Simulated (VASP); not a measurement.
# SrTe (Pm-3m) in VASP: a series of runs, part 2 of 3

VASP 6.6.1. The steps go on from the part before.

### Step 3. QSGW quasiparticle levels, LDA

POSCAR

```
SrTe
1.0
    4.0879160000      0.0000000000      0.0000000000
    0.0000000000      4.0879160000      0.0000000000
    0.0000000000      0.0000000000      4.0879160000
Te Sr
1 1
Direct
    0.5000000000      0.5000000000      0.5000000000
    0.0000000000      0.0000000000      0.0000000000
```

INCAR.step1

```
SYSTEM = SrTe
ALGO     = Normal         ! electronic algorithm
EDIFF    = 1E-8           ! SCF threshold, eV
ENCUT    = 450            ! plane-wave cutoff, eV
ISMEAR   = 0              ! smearing method
LASPH    = .True.         ! aspherical terms in the spheres
LCHARG   = .False.        ! write CHGCAR
LREAL    = .False.        ! projectors in reciprocal space
LWAVE    = .True.         ! write WAVECAR
NELM     = 100            ! most SCF steps
PREC     = Accurate       ! precision mode
SIGMA    = 0.01           ! smearing width, eV
```

INCAR.step2

```
SYSTEM = SrTe
ALGO     = Exact          ! electronic algorithm
EDIFF    = 1E-8           ! SCF threshold, eV
ENCUT    = 450            ! plane-wave cutoff, eV
ISMEAR   = 0              ! smearing method
ISTART   = 1            
LASPH    = .True.         ! aspherical terms in the spheres
LCHARG   = .False.        ! write CHGCAR
LOPTICS  = .True.         ! frequency-dependent dielectric function
LREAL    = .False.        ! projectors in reciprocal space
LWAVE    = .True.         ! write WAVECAR
NBANDS   = 292            ! bands
NELM     = 1              ! most SCF steps
PREC     = Accurate       ! precision mode
SIGMA    = 0.01           ! smearing width, eV
```

INCAR.step3

```
SYSTEM = SrTe
ALGO     = QPGW           ! electronic algorithm
EDIFF    = 1E-8           ! SCF threshold, eV
ENCUT    = 450            ! plane-wave cutoff, eV
ENCUTGW  = 150            ! cutoff of the response function
ISMEAR   = 0              ! smearing method
ISTART   = 1            
LASPH    = .True.         ! aspherical terms in the spheres
LCHARG   = .False.        ! write CHGCAR
LREAL    = .False.        ! projectors in reciprocal space
LWAVE    = .False.        ! write WAVECAR
NBANDS   = 292            ! bands
NBANDSGW = 20           
NELMGW   = 4            
NOMEGA   = 64             ! frequency points
PREC     = Accurate       ! precision mode
PRECFOCK = Fast         
SIGMA    = 0.01           ! smearing width, eV
```

KPOINTS

```
k-points
0
Gamma
  4 4 4
  0 0 0
```

Potentials or basis: VASP PAW LDA potentials, release 64 (Te_GW, Sr_sv_GW).

Run with:

```
cat potpaw_LDA.64/Te_GW/POTCAR potpaw_LDA.64/Sr_sv_GW/POTCAR > POTCAR
cp INCAR.step1 INCAR
mpirun -np 1 vasp_std > vasp.out
cp INCAR.step2 INCAR
mpirun -np 1 vasp_std > vasp.out
cp INCAR.step3 INCAR
mpirun -np 1 vasp_std > vasp.out
```

OUTCAR:

```text
SYSTEM = SrTe
   EDIFF = 1E-8
   ENCUT = 450
   ENCUTGW = 150
   ISMEAR = 0
   ISTART = 1
   LASPH = .True.
   LREAL = .False.
   NELMGW = 4
   PREC = Accurate
   PRECFOCK = Fast

 ion  position               nearest neighbor table
   1  0.500  0.500  0.500-   2 3.54   2 3.54   2 3.54   2 3.54   2 3.54   2 3.54   2 3.54   2 3.54

   2  0.000  0.000  0.000-   1 3.54   1 3.54   1 3.54   1 3.54   1 3.54   1 3.54   1 3.54   1 3.54

  LATTYP: Found a simple cubic cell.
 ALAT       =     4.0879160000

  Lattice vectors:

 A1 = (   4.0879160000,   0.0000000000,   0.0000000000)
 A2 = (   0.0000000000,   4.0879160000,   0.0000000000)
 A3 = (   0.0000000000,   0.0000000000,   4.0879160000)

Analysis of symmetry for initial positions (statically):
=====================================================================
 Subroutine PRICEL returns:
 Original cell was already a primitive cell.

 Routine SETGRP: Setting up the symmetry group for a
 simple cubic supercell.

 Subroutine GETGRP returns: Found 48 space group operations
 (whereof 48 operations were pure point group operations)
 out of a pool of 48 trial point group operations.
[... 117 lines left out ...]
   IALGO  =     38    algorithm
   IMIX   =      4    mixing-type and parameters
     AMIX     =   0.40;   BMIX     =  1.00
     AMIX_MAG =   1.60;   BMIX_MAG =  1.00
  volume/ion in A,a.u.               =      34.16       230.50
  Fermi-wavevector in a.u.,A,eV,Ry     =   1.009128  1.906975 13.855344  1.018339
  Thomas-Fermi vector in A             =   2.142037
   LORBIT       =      0    0 simple, 1 ext, 2 COOP (PROOUT), +10 PAW based schemes
   GGA     = CA    functional components
   LHFCALC =     T    Hartree Fock is set to
   PRECFOCK=fast      Normal, Fast or Accurate (Low or Medium for compatibility)
   ENCUT4O =  -1.0   cutoff for four orbital integrals eV
   NKREDX  =     1    reduce k-point grid by
   NKREDY  =     1    reduce k-point grid by
   NKREDZ  =     1    reduce k-point grid by
   AEXX    =    1.0000 exact exchange contribution
   HFSCREEN=    0.0000 screening length (either q_TF or 0.3 A-1)
   HFSCREENC=   0.0000 screening length for correlation (either q_TF or 0.3 A-1)
   ENCUTFOCK=  -1.0 apply spherical cutoff to Coloumb kernel
   IVDW    =     0    specifies the selected vdW correction
   LEPSILON=     F    determine dielectric tensor
   LRPA    =     F    only Hartree local field effects (RPA)
   LRPAFORCE           =     F    calculate RPA forces
   ENCUTGW             = 150.0    cutoff for response function in eV
   ENCUTGWSOFT         = 120.0    soft cutoff for Coulomb kernel in GW response function in eV
   ENCUTLF             =  -1.0    cutoff for local field effects
   NELMGW              =     4    number of iterations in solving QP/BSE equation
   NELMHF              =     1    number of iterations in the inner HF iteration
   NKREDLFX            =     1    NKREDLFY  =   1   NKREDLFZ  =   1
 non-spin polarized calculation
 Gauss-broadening in eV      SIGMA  =   0.01
  energy-cutoff  :      450.00
  volume of cell :       68.31
 maximum number of plane-waves:      1498
  NGX = 16; NGY = 16; NGZ = 16
   NGX = 15   NGY = 15   NGZ = 15
 maximum number of plane-waves:       300

 QP shifts <psi_nk| G(iteration)W_0 |psi_nk>: iteration 1
 for sc-GW calculations column KS-energies equals QP-energies in previous step
 and V_xc(KS)=  KS-energies - (<T + V_ion + V_H > + <T+V_H+V_ion>^1  + <V_x>^1)

 k-point   1 :       0.0000    0.0000    0.0000
  band No.  KS-energies  QP-energies   sigma(KS)   V_xc(KS)     V^pw_x(r,r')   Z            occupation Imag(sigma)

      1     -30.7280     -31.5611     -18.9131     -17.4220     -28.8998       0.5587       2.0000       0.9442
      2     -12.7487     -14.2445     -18.8088     -16.6679     -22.9870       0.6987       2.0000       0.3135
      3     -12.7487     -14.2445     -18.8088     -16.6679     -22.9870       0.6987       2.0000       0.3135
      4     -12.7487     -14.2445     -18.8088     -16.6679     -22.9870       0.6987       2.0000       0.3135
      5      -5.9872      -6.5406     -11.9200     -11.1025     -17.1377       0.6770       2.0000       1.1361
      6       4.3766       3.7808     -11.4940     -10.7024     -12.6050       0.7527       2.0000       0.1151
[... 1190 lines left out ...]
      6       0.8788       0.8744       0.8754       0.8744       0.7709       2.0000
[... 12 lines left out ...]
     19      20.3599      20.4032      20.4030      20.4153       0.7780       0.0000
     20      20.3599      20.4032      20.4030      20.4153       0.7780       0.0000
```

OUTCAR.step1:

```text
SYSTEM = SrTe
   EDIFF = 1E-8
   ENCUT = 450
   ISMEAR = 0
   LASPH = .True.
   LREAL = .False.
[... 355 lines left out ...]
      2.04396      2.04396      2.04396         0.000000      0.000000      0.000000
      0.00000      0.00000      0.00000         0.000000      0.000000      0.000000
 -----------------------------------------------------------------------------------
    total drift:                               -0.000000      0.000000      0.000000

  FREE ENERGIE OF THE ION-ELECTRON SYSTEM (eV)
  ---------------------------------------------------
  free  energy   TOTEN  =       -13.4735628870 eV

  energy  without entropy=      -13.4735628870  energy(sigma->0) =      -13.47356289
```

Wall time 29 min (1 thread of Intel Xeon 6975P-C (Granite Rapids), shared host); peak memory 1.7 GiB.

What came out:

```yaml
Band_gap_on_the_k_mesh_mean-field_level: 0.31 eV, direct
Quasiparticle_gap: 1.66 eV
Least_direct_quasiparticle_gap: 1.66 eV
```

Mean-field levels at points of the mesh, in eV from the valence-band top:
| k point | band 4 | band 5 | band 6 | band 7 | band 8 | band 9 | band 10 | band 11 | band 12 |
| --- | --- | --- | --- | --- | --- | --- | --- | --- | --- |
| (0.00, 0.00, 0.00) | -17.84 | -11.08 | -0.72 | -0.72 | -0.72 | 0.79 | 0.79 | 1.46 | 4.54 |
| (0.50, 0.00, 0.00) | -17.82 | -10.40 | -4.31 | -0.96 | -0.96 | 1.67 | 4.00 | 4.90 | 4.98 |
| (0.50, 0.50, 0.00) | -17.81 | -10.22 | -2.96 | -2.96 | 0.00 | 0.31 | 2.74 | 2.97 | 2.97 |
| (0.50, 0.50, 0.50) | -17.97 | -9.74 | -3.27 | -3.27 | -3.27 | 3.25 | 3.25 | 3.25 | 6.26 |

Quasiparticle gap after each update of the energies (eV): 1.29, 1.59, 1.68, 1.66

Caveat: screening cutoff and mesh are small and nothing is extrapolated, so the quasiparticle values aren't converged; spin-orbit coupling is left out, which moves the levels of the heavy elements.

### Step 4. RPA correlation energy, PBE

POSCAR is that of step 3.

INCAR.step1

```
SYSTEM = SrTe
  PREC = Accurate
  ENCUT = 400
  EDIFF = 1E-8
  ISMEAR = 0
  SIGMA = 0.05
  LREAL = .FALSE.
  LASPH = .TRUE.
  NELM = 100
  ALGO = Fast
  LWAVE = .TRUE.
  LCHARG = .FALSE.
  GGA = PE
```

INCAR.step2

```
SYSTEM = SrTe
  PREC = Accurate
  ENCUT = 400
  EDIFF = 1E-8
  ISMEAR = 0
  SIGMA = 0.05
  LREAL = .FALSE.
  LASPH = .TRUE.
  NELM = 1
  ALGO = EIGENVAL
  LWAVE = .FALSE.
  LCHARG = .FALSE.
  GGA = PE
  LHFCALC = .TRUE.
  AEXX = 1.0
  ALDAC = 0.0
  AGGAC = 0.0
  ISTART = 1
  PRECFOCK = Fast
```

INCAR.step3

```
SYSTEM = SrTe
  PREC = Accurate
  ENCUT = 400
  EDIFF = 1E-8
  ISMEAR = 0
  SIGMA = 0.05
  LREAL = .FALSE.
  LASPH = .TRUE.
  NELM = 1
  ALGO = Exact
  LWAVE = .TRUE.
  LCHARG = .FALSE.
  GGA = PE
  NBANDS = 1242
  LOPTICS = .TRUE.
  ISTART = 1
```

INCAR.step4

```
SYSTEM = SrTe
  PREC = Accurate
  ENCUT = 400
  EDIFF = 1E-8
  ISMEAR = 0
  SIGMA = 0.05
  LREAL = .FALSE.
  LASPH = .TRUE.
  NELM = 100
  ALGO = ACFDT
  LWAVE = .FALSE.
  LCHARG = .FALSE.
  GGA = PE
  NBANDS = 1242
  ENCUTGW = 200
  NOMEGA = 8
  ISTART = 1
  PRECFOCK = Fast
```

KPOINTS

```
Automatic mesh
0
G
  3 3 3
  0 0 0
```

Potentials or basis: VASP PAW PBE potentials, release 64 (Te_GW, Sr_sv_GW).

Run with:

```
cat potpaw_PBE.64/Te_GW/POTCAR potpaw_PBE.64/Sr_sv_GW/POTCAR > POTCAR
cp INCAR.step1 INCAR
mpirun -np 1 vasp_std > vasp.out
cp INCAR.step2 INCAR
mpirun -np 1 vasp_std > vasp.out
cp INCAR.step3 INCAR
mpirun -np 1 vasp_std > vasp.out
cp INCAR.step4 INCAR
mpirun -np 1 vasp_std > vasp.out
```

OUTCAR:

```text
SYSTEM = SrTe
   PREC = Accurate
   ENCUT = 400
   EDIFF = 1E-8
   ISMEAR = 0
   LREAL = .FALSE.
   LASPH = .TRUE.
   NELM = 100
   GGA = PE
   ENCUTGW = 200
   ISTART = 1
   PRECFOCK = Fast

 ion  position               nearest neighbor table
   1  0.500  0.500  0.500-   2 3.54   2 3.54   2 3.54   2 3.54   2 3.54   2 3.54   2 3.54   2 3.54

   2  0.000  0.000  0.000-   1 3.54   1 3.54   1 3.54   1 3.54   1 3.54   1 3.54   1 3.54   1 3.54

  LATTYP: Found a simple cubic cell.
 ALAT       =     4.0879160000

  Lattice vectors:

 A1 = (   4.0879160000,   0.0000000000,   0.0000000000)
 A2 = (   0.0000000000,   4.0879160000,   0.0000000000)
[... 136 lines left out ...]
   NKREDX  =     1    reduce k-point grid by
   NKREDY  =     1    reduce k-point grid by
   NKREDZ  =     1    reduce k-point grid by
   AEXX    =    1.0000 exact exchange contribution
   HFSCREEN=    0.0000 screening length (either q_TF or 0.3 A-1)
   HFSCREENC=   0.0000 screening length for correlation (either q_TF or 0.3 A-1)
   ENCUTFOCK=  -1.0 apply spherical cutoff to Coloumb kernel
   IVDW    =     0    specifies the selected vdW correction
   LEPSILON=     F    determine dielectric tensor
   LRPA    =     F    only Hartree local field effects (RPA)
   LRPAFORCE           =     F    calculate RPA forces
   ENCUTGW             = 200.0    cutoff for response function in eV
   ENCUTGWSOFT         = 160.0    soft cutoff for Coulomb kernel in GW response function in eV
   ENCUTLF             =  -1.0    cutoff for local field effects
   NELMGW              =     1    number of iterations in solving QP/BSE equation
   NELMHF              =     1    number of iterations in the inner HF iteration
   NKREDLFX            =     1    NKREDLFY  =   1   NKREDLFZ  =   1
 non-spin polarized calculation
 Gauss-broadening in eV      SIGMA  =   0.05
  energy-cutoff  :      400.00
  volume of cell :       68.31
 maximum number of plane-waves:      1242
 NGX is ok and might be reduce to    28
  NGX = 14; NGY = 14; NGZ = 14
   NGX = 13   NGY = 13   NGZ = 13
 maximum number of plane-waves:       461

      cutoff energy     smooth cutoff   RPA   correlation   Hartree contr. to MP2
---------------------------------------------------------------------------------
            200.000           160.000      -20.7937058699      -31.0206741420
            190.476           152.381      -20.5805611811      -30.7834443286
            181.406           145.125      -20.3638083758      -30.5414827417
            172.768           138.214      -20.1362392796      -30.2866735849
            164.541           131.632      -19.9047034938      -30.0265700880
            156.705           125.364      -19.6683292581      -29.7598675178
            149.243           119.394      -19.4255042478      -29.4846321659
            142.136           113.709      -19.1760175025      -29.2004453447
  linear regression
  converged value                          -23.1720391486      -33.7000627887
```

OUTCAR.step1:

```text
SYSTEM = SrTe
   PREC = Accurate
   ENCUT = 400
   EDIFF = 1E-8
   ISMEAR = 0
   LREAL = .FALSE.
   LASPH = .TRUE.
[... 261 lines left out ...]
      2.04396      2.04396      2.04396         0.000000      0.000000      0.000000
      0.00000      0.00000      0.00000         0.000000      0.000000      0.000000
 -----------------------------------------------------------------------------------
    total drift:                               -0.000000      0.000000      0.000000

  FREE ENERGIE OF THE ION-ELECTRON SYSTEM (eV)
  ---------------------------------------------------
  free  energy   TOTEN  =       -12.3188388706 eV

  energy  without entropy=      -12.3188388706  energy(sigma->0) =      -12.31883887
```

Run time: 8.2 min. Hardware: 1 thread of Intel Xeon Platinum 8488C (Sapphire Rapids), shared host; peak memory 0.88 GiB.

Results:

| Quantity | Value |
| --- | --- |
| Band gap on the k mesh, mean-field level | 1.37 eV, indirect (least direct gap 1.61 eV) |
| RPA correlation energy | -11.586 eV/atom |
| RPA total energy per cell | -43.980 eV |
| RPA correlation energy per cell | -23.172 eV |

Caveat: the k mesh is coarse (spacing up to 0.51 Å⁻¹), so the values aren't converged; spin-orbit coupling is left out, which moves the levels of the heavy elements; an odd mesh through Γ misses points on the zone boundary, where band edges often lie.

(Continued in part 3 of 3.)

A closer look at the VASP input:

There is a warning in the output of one of the VASP runs behind these results (SrTe, GW on LDA, 4×4×4 mesh):

```
Automatic setting of frequency mesh for GW failed. Frequency mesh
properly not suitable for determining QP energies. Consider
increasing number of kpoints.
```

The frequency grid, with NOMEGA = 64 and OMEGAMAX left to VASP, is too coarse for a Kohn–Sham gap of 0.31 eV. The warning speaks of k-points, but it appears when OMEGAMAX/NOMEGA is more than about half the Kohn–Sham gap, and a denser frequency grid ends it on the same k mesh.

So the calculation was run again with these lines in the INCAR, and nothing else changed:

```
NOMEGA = 208
OMEGAMAX = 30
```

The warning no longer appears. A third run, with NOMEGA = 320, tests whether that is enough.

|  | first run | second run | third run |
| --- | --- | --- | --- |
| quasiparticle gap (eV) | 1.66 | 1.63 | 1.61 |

Here the coarse grid did little harm: the three gaps lie within 0.05 eV. That could only be known by checking. The k mesh, the bands and the response cutoff are unchanged, so this says nothing about their convergence.

All runs used VASP 6.6.1, the later ones in a build with local bug fixes that don't change this comparison. The second took 91 min on one core of an Intel Xeon Platinum 8375C, on a shared host.
